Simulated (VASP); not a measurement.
# MgO (Pm) in VASP: a series of runs, part 2 of 2

VASP 6.6.1.

## (3) Single point, PBE (atom 1 (Mg) moved by (-0.600, -0.600) A along x and y)

INCAR reads:

```
PREC = Accurate ; ENCUT = 600
EDIFF = 1E-6 ; ISMEAR = 0
SIGMA = 0.05 ; LREAL = F
LASPH = T ; NELM = 120
ALGO = Normal ; ISIF = 2
LWAVE = F ; LCHARG = F
GGA = PE ; NBANDS = 15
GGA_COMPAT = F
```

KPOINTS reads:

```
regular mesh
0
Gamma
  9 9 8
```

POSCAR reads:

```
MgO
1.0
    2.9380209034      0.0000000000      0.0000000000
   -1.4690104517      2.5444007392      0.0000000000
    0.0000000000      0.0000000000      2.6796800000
Mg O
1 1
Direct
   -0.3221250606     -0.2358119107      0.0000000000
    0.3333333333      0.6666666667      0.5000000000
```

Potentials or basis: VASP PAW PBE potentials, release 64 (Mg_sv, O).

Run with:

```bash
$ cat potpaw_PBE.64/Mg_sv/POTCAR potpaw_PBE.64/O/POTCAR > POTCAR
$ mpirun -np 1 vasp_std > vasp.out
```

OUTCAR:

```text
PREC = Accurate
   ENCUT = 600
   EDIFF = 1E-6
   ISMEAR = 0
   LREAL = F
   LASPH = T
   NELM = 120
   ISIF = 2
   GGA = PE

 ion  position               nearest neighbor table
   1  0.678  0.764  0.000-   2 1.62   2 1.62
   2  0.333  0.667  0.500-   1 1.62   1 1.62

  LATTYP: Found a hexagonal cell.
 ALAT       =     2.9380209034
 C/A-ratio  =     0.9120697531

  Lattice vectors:

 A1 = (   2.9380209034,   0.0000000000,   0.0000000000)
 A2 = (  -1.4690104517,   2.5444007392,   0.0000000000)
 A3 = (   0.0000000000,   0.0000000000,   2.6796800000)

Analysis of symmetry for initial positions (statically):
=====================================================================
 Subroutine PRICEL returns:
 Original cell was already a primitive cell.

 Routine SETGRP: Setting up the symmetry group for a
 hexagonal supercell.

 Subroutine GETGRP returns: Found  2 space group operations
 (whereof  2 operations were pure point group operations)
 out of a pool of 24 trial point group operations.

The static configuration has the point symmetry C_1h.

Analysis of symmetry for dynamics (positions and initial velocities):
=====================================================================
 Subroutine PRICEL returns:
 Original cell was already a primitive cell.

 Routine SETGRP: Setting up the symmetry group for a
 hexagonal supercell.

 Subroutine GETGRP returns: Found  2 space group operations
 (whereof  2 operations were pure point group operations)
 out of a pool of 24 trial point group operations.

The dynamic configuration has the point symmetry C_1h.

 Subroutine INISYM returns: Found  2 space group operations
 (whereof  2 operations are pure point group operations),
 and found     1 'primitive' translations

----------------------------------------------------------------------------------------

                                     Primitive cell
[... 118 lines left out ...]
   AEXX    =    0.0000 exact exchange contribution
   IVDW    =     0    specifies the selected vdW correction
   LEPSILON=     F    determine dielectric tensor
   LRPA    =     F    only Hartree local field effects (RPA)
 non-spin polarized calculation
 Gauss-broadening in eV      SIGMA  =   0.05
  energy-cutoff  :      600.00
  volume of cell :       20.03
 maximum number of plane-waves:       683
   NGX = 11   NGY = 11   NGZ = 11

 number of electron      16.0000004 magnetization

 Free energy of the ion-electron system (eV)
  ---------------------------------------------------
  ext. energy  EPLUGINS =         0.00000000
  ---------------------------------------------------
  free energy    TOTEN  =        -8.52839701 eV

  energy without entropy =       -8.52839701  energy(sigma->0) =       -8.52839701

 E-fermi :   3.2529     XC(G=0): -10.7954

 val. band max:        2.8481635101   @ k =   0.0000   0.0000   0.5000
 cond. band min:       5.3818992422   @ k =   0.0000   0.0000   0.0000
 fundamental gap:      2.5337357321
 Fermi energy:         3.2529094669

 k-point     1 :       0.0000    0.0000    0.0000
  band No.  band energies     occupation
      1     -69.6705      2.00000
      2     -36.4616      2.00000
      3     -36.4220      2.00000
      4     -36.3587      2.00000
      5     -14.6626      2.00000
      6       1.6952      2.00000
      7       1.7739      2.00000
      8       2.4087      2.00000
      9       5.3819      0.00000
     10      16.3674      0.00000
     11      18.8479      0.00000
     12      19.0574      0.00000
     13      20.6320      0.00000
     14      22.8363      0.00000
[... 401 lines left out ...]
      2     -36.5208      2.00000
      3     -36.4433      2.00000
      4     -36.3514      2.00000
      5     -13.8336      2.00000
      6      -1.3372      2.00000
      7       0.8746      2.00000
      8       2.0693      2.00000
      9      10.2150      0.00000
     10      12.1731      0.00000
     11      17.3676      0.00000
     12      20.8839      0.00000
     13      21.1401      0.00000
     14      26.1042      0.00000
     15      26.8998      0.00000

 [... further k-points ...]

------------------------ aborting loop because EDIFF is reached ----------------------------------------

  FORCE on cell =-STRESS in cart. coord.  units (eV):
  Direction    XX          YY          ZZ          XY          YZ          ZX
  --------------------------------------------------------------------------------------
  -------------------------------------------------------------------------------------
  Total        6.8181577      2.1230673     16.3900468      1.6535066      0.0000000      0.0000000
  in kB      545.3235991    169.8052147   1310.8936145    132.2492431      0.0000000      0.0000000
  external PRESSURE =     675.3408094 kB  Pullay stress =       0.0000000 kB

 VOLUME and BASIS-vectors are now :
 -----------------------------------------------------------------------------
  energy-cutoff  :      600.00
  volume of cell :       20.03
      direct lattice vectors                 reciprocal lattice vectors
     2.938020903  0.000000000  0.000000000     0.340365175  0.196509926  0.000000000
    -1.469010452  2.544400739  0.000000000     0.000000000  0.393019851  0.000000000
     0.000000000  0.000000000  2.679680000     0.000000000  0.000000000  0.373178887

 POSITION                                       TOTAL-FORCE (eV/Angst)
 -----------------------------------------------------------------------------------
      0.86901      1.94440      0.00000         8.953731      2.553516      0.000000
     -0.00000      1.69627      1.33984        -8.953731     -2.553516      0.000000
 -----------------------------------------------------------------------------------
    total drift:                               -0.000918     -0.000977     -0.000000

  FREE ENERGIE OF THE ION-ELECTRON SYSTEM (eV)
  ---------------------------------------------------
  free  energy   TOTEN  =        -8.5283970093 eV

  energy  without entropy=       -8.5283970093  energy(sigma->0) =       -8.52839701
```

OSZICAR:

```text
N       E                     dE             d eps       ncg     rms          rms(c)
DAV:   1     0.149881822386E+03    0.14988E+03   -0.11578E+04  6166   0.137E+03
DAV:   2     0.647117398280E-01   -0.14982E+03   -0.14335E+03  7417   0.396E+02
DAV:   3    -0.115645487845E+02   -0.11629E+02   -0.11536E+02 10368   0.834E+01
DAV:   4    -0.116759984916E+02   -0.11145E+00   -0.11144E+00  6997   0.835E+00
DAV:   5    -0.116771398069E+02   -0.11413E-02   -0.11413E-02  7882   0.671E-01    0.105E+01
DAV:   6    -0.860024601562E+01    0.30769E+01   -0.52246E+00  6367   0.224E+01    0.282E+00
DAV:   7    -0.855265686842E+01    0.47589E-01   -0.19861E-01  7571   0.471E+00    0.171E+00
DAV:   8    -0.852925649178E+01    0.23400E-01   -0.67472E-02  7438   0.336E+00    0.314E-01
DAV:   9    -0.852828157537E+01    0.97492E-03   -0.80482E-03  7830   0.112E+00    0.133E-01
DAV:  10    -0.852836352072E+01   -0.81945E-04   -0.65154E-04  7158   0.291E-01    0.455E-02
DAV:  11    -0.852839465172E+01   -0.31131E-04   -0.67488E-05  7424   0.991E-02    0.204E-02
DAV:  12    -0.852839689851E+01   -0.22468E-05   -0.56866E-06  7186   0.390E-02    0.301E-03
DAV:  13    -0.852839700933E+01   -0.11082E-06   -0.62245E-07  5302   0.121E-02
   1 F= -.85283970E+01 E0= -.85283970E+01  d E =-.151529E-32
```

It took 37 s on 1 thread of Intel Xeon Platinum 8259CL at 2.50GHz (Skylake/Cascade Lake), shared host; peak memory 0.19 GiB.

Results:

* Free energy: -8.5284 eV
* Pressure: 67.5 GPa
* Largest force: 9.311 eV/Å
* Band gap on the k mesh: 2.53 eV, indirect (least direct gap 2.97 eV)

Forces in eV/Å, atoms in the order of the input:
```
Mg   8.954  2.554  0.000
O   -8.954 -2.554  0.000
```

Caveat: the cell differs from its parent crystal (atom 1 (Mg) moved by (-0.600, -0.600) A along x and y); the cutoff is under 1.25 times the usual one of these potentials, so pressure, stress and relaxed cells hold a basis-set (Pulay) error; forces of over 1 eV/Å act on the atoms, so gaps and moduli don't describe the material at rest. A k mesh can miss the band edges.

A second look at the settings:

A setting needs another look in one of the VASP runs behind these results (MgO, PBE, 9×9×8 mesh, Mg_sv). ENCUT = 600 eV leaves little margin over the default cutoff (ENMAX) of the Mg_sv potential. An incomplete basis shows most in the stress, where it acts as a false pressure (Pulay stress), and so also in a relaxed cell. The usual choice for stresses is about 1.3 times the largest ENMAX.

So the calculation was run again with this line in the INCAR, all else as before:

```
ENCUT = 650
```

|  | first run | second run |
| --- | --- | --- |
| pressure (GPa) | 67.53 | 67.08 |
| gap on the k mesh (eV) | 2.53 | 2.53 |
| largest force on an atom (eV/Å) | 9.311 | 9.301 |

With the change the pressure falls by 0.45 GPa. As far as this setting goes, the second run's values are the better ones. The other settings and the input cell are as before, and weren't tested.

Both runs used VASP 6.6.1, the later one in a build with local bug fixes that don't change this comparison. The second took 34 s on one core of an Intel Xeon 6975P-C, on a shared host.
